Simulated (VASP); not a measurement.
# Sb: relaxation of the atoms with PBEsol

The system is Sb, a slab with vacuum.

```
CELL_PARAMETERS angstrom
3.33385 0.00000 0.00000
0.00000 3.33385 0.00000
0.00000 0.00000 25.42950
ATOMIC_POSITIONS crystal
Sb 0.00000 0.00000 0.32383
Sb 0.50000 0.50000 0.40575
Sb 0.00000 0.00000 0.50000
Sb 0.50000 0.50000 0.59425
Sb 0.00000 0.00000 0.67617
```

* Program: VASP 6.6.1
* Task: relaxation of the atoms
* Functional: PBEsol
* Potentials or basis: VASP PAW PBE potentials, release 64 (Sb)
* Cutoff: 520 eV
* k mesh: 11 × 11 × 1
* Occupations: fermi-dirac, width 0.1 eV
* Spin: no spin polarisation
* Dipole correction: yes
* Further INCAR settings: ALGO = Normal; EDIFF = 1e-07; IBRION = 2; EDIFFG = -0.01; NSW = 32

- Energy gained by relaxing: 0.3 meV/atom
- Ionic steps: 11
- Largest force after relaxing: 0.009 eV/Å

Forces in eV/Å, atoms in the order of the input:
```
Sb   0.000  0.000 -0.007
Sb   0.000  0.000  0.009
Sb   0.000  0.000  0.000
Sb   0.000  0.000 -0.009
Sb   0.000  0.000  0.007
```

Step by step:
```tsv
step	energy change (eV)	largest force (eV/Å)	pressure (GPa)
1	0.0000	0.0394	0.32
2	-0.0001	0.0345	0.31
3	-0.0004	0.0191	0.28
4	-0.0003	0.0405	0.23
5	-0.0005	0.0228	0.26
6	-0.0006	0.0220	0.27
7	-0.0009	0.0197	0.30
8	-0.0013	0.0154	0.35
9	-0.0012	0.0246	0.48
10	-0.0014	0.0120	0.40
11	-0.0015	0.0087	0.45
```

Final structure:
```
Sb
1.0
     3.33385    0.00000    0.00000
     0.00000    3.33385    0.00000
     0.00000    0.00000   25.42950
Sb
5
Cartesian
  0.0000 0.0000 8.2649
  1.6669 1.6669 10.3551
  3.3338 0.0000 12.7147
  1.6669 1.6669 15.0744
  0.0000 0.0000 17.1646
```

Levels at points of the mesh, in eV from the Fermi level:
| k point | band 7 | band 8 | band 9 | band 10 | band 11 | band 12 | band 13 | band 14 | band 15 | band 16 |
| --- | --- | --- | --- | --- | --- | --- | --- | --- | --- | --- |
| (0.00, 0.00, 0.00) | -2.16 | 0.22 | 0.22 | 0.25 | 0.71 | 0.71 | 2.25 | 2.25 | 2.37 | 3.71 |

It took 21 min on 1 thread of Oxide Virtual Turin-like Processor, on a shared host, peak memory 0.4 GiB.

Caveat: the highest band isn't always empty, so the run may have too few bands; the PAW data sets were made with another functional, which shifts forces and pressure a little; spin-orbit coupling is left out, which moves the levels of the heavy elements.

A closer look at the VASP input:

There is a warning in the output of the VASP run above:

```
Your highest band is occupied at some k-points! Unless you are
performing a calculation for an insulator or semiconductor, without
unoccupied bands, you have included TOO FEW BANDS!! Please increase
the parameter NBANDS in file INCAR to ensure that the highest band
is unoccupied at all k-points. It is always recommended to include
a few unoccupied bands to accelerate the convergence of
molecular-dynamics runs (even for insulators or semiconductors),
since the presence of unoccupied bands improves wavefunction
prediction and helps to suppress 'band-crossings'.
```

With 16 bands the highest one wasn't always empty. A run without an empty band can't tell whether further states should be occupied, and if they should, its results are off.

So the calculation was run again with this line in the INCAR, and nothing else changed:

```
NBANDS = 23
```

The warning no longer appears.

|  | first run | second run |
| --- | --- | --- |
| pressure (GPa) | 0.45 | 0.26 |

Here the changes are small in absolute terms, which could only be known by checking.

Both runs used VASP 6.6.1, the later one in a build with local bug fixes. The second took 258 s on one core of an Intel Xeon Platinum 8259CL, on a shared host.

The run was launched with:

```sh
cat potpaw_PBE.64/Sb/POTCAR > POTCAR
mpirun -np 1 vasp_std > vasp.out
```
